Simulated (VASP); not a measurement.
Here is a VASP 6.6.1 calculation.

The input POSCAR:

```
TlCl
1.0
    0.0000000000      3.2195507644      3.2195507644
    3.2195507644      0.0000000000      3.2195507644
    3.2195507644      3.2195507644      0.0000000000
Tl Cl
1 1
Direct
    0.0000000000      0.0000000000      0.0000000000
    0.5000000000      0.5000000000      0.5000000000
```

Contents of INCAR.step1:

```
SYSTEM = TlCl
ALGO = Normal
EDIFF = 1E-8
ENCUT = 500
GGA = PE
ISMEAR = 0
LASPH = .TRUE.
LCHARG = .FALSE.
LREAL = .FALSE.
LWAVE = .TRUE.
NELM = 80
PREC = Accurate
SIGMA = 0.01
```

The input INCAR.step2:

```
SYSTEM = TlCl
ALGO = Exact
EDIFF = 1E-8
ENCUT = 500
GGA = PE
ISMEAR = 0
ISTART = 1
LASPH = .TRUE.
LCHARG = .FALSE.
LOPTICS = .TRUE.
LREAL = .FALSE.
LWAVE = .TRUE.
NBANDS = 235
NELM = 1
PREC = Accurate
SIGMA = 0.01
```

The input INCAR.step3:

```
SYSTEM = TlCl
ALGO = EVGW0
EDIFF = 1E-8
ENCUT = 500
ENCUTGW = 100
GGA = PE
ISMEAR = 0
ISTART = 1
LASPH = .TRUE.
LCHARG = .FALSE.
LREAL = .FALSE.
LWAVE = .FALSE.
NBANDS = 235
NBANDSGW = 19
NELMGW = 1
NOMEGA = 48
PREC = Accurate
PRECFOCK = Fast
SIGMA = 0.01
```

KPOINTS

```
k-points
0
G
  4 4 4
  0 0 0
```

Potentials or basis: VASP PAW PBE potentials, release 64 (Tl_d_GW, Cl_GW).

Run with:

```console
$ cat potpaw_PBE.64/Tl_d_GW/POTCAR potpaw_PBE.64/Cl_GW/POTCAR > POTCAR
$ cp INCAR.step1 INCAR
$ mpirun -np 1 vasp_std > vasp.out
$ cp INCAR.step2 INCAR
$ mpirun -np 1 vasp_std > vasp.out
$ cp INCAR.step3 INCAR
$ mpirun -np 1 vasp_std > vasp.out
```

**Question.** Predict the quasiparticle gap.

**Answer.** 4.27 eV.

**Question.** Estimate the least direct quasiparticle gap.

**Answer.** 4.27 eV.

**Question.** Predict the band gap on the k mesh, mean-field level.

**Answer.** 2.42 eV, direct.

Caveat: the k mesh is coarse (spacing up to 0.42 Å⁻¹), so the values aren't converged; screening cutoff and mesh are small and nothing is extrapolated, so the quasiparticle values aren't converged; spin-orbit coupling is left out, which as a rule narrows the gap of such compounds by several tenths of an eV. A k mesh can miss the band edges.

Timing: the VASP run behind this (2 atoms in its input) took 12 min on one MPI rank of Intel Xeon Platinum 8488C (Sapphire Rapids). The host was shared with other jobs, which can slow a run.

A closer look at the VASP input:

The output of the VASP run above holds a warning:

```
Automatic setting of frequency mesh for GW failed. Frequency mesh
properly not suitable for determining QP energies. Consider
increasing number of kpoints.
```

The frequency grid, with NOMEGA = 48 and OMEGAMAX left to VASP, is too coarse for a Kohn–Sham gap of 2.42 eV. The warning speaks of k-points, but it appears when OMEGAMAX/NOMEGA is more than about half the Kohn–Sham gap, and a denser frequency grid ends it on the same k mesh.

So the calculation was run again with these lines in the INCAR, all else as before:

```
NOMEGA = 96
OMEGAMAX = 30
```

The warning no longer appears. A third run, with NOMEGA = 192, tests whether that is enough.

|  | first run | second run | third run |
| --- | --- | --- | --- |
| quasiparticle gap (eV) | 4.27 | 3.65 | 3.64 |

The coarse grid made the gap 0.62 eV wider than the second run's. Refining further moves it by only 0.01 eV, so about 3.64 eV is the value to keep from these settings. The k mesh, the bands and the response cutoff are unchanged, so this says nothing about their convergence.

All runs used VASP 6.6.1, the later ones in a build with local bug fixes that don't change this comparison. The second took 11 min on one core of an Intel Xeon Platinum 8375C, on a shared host.
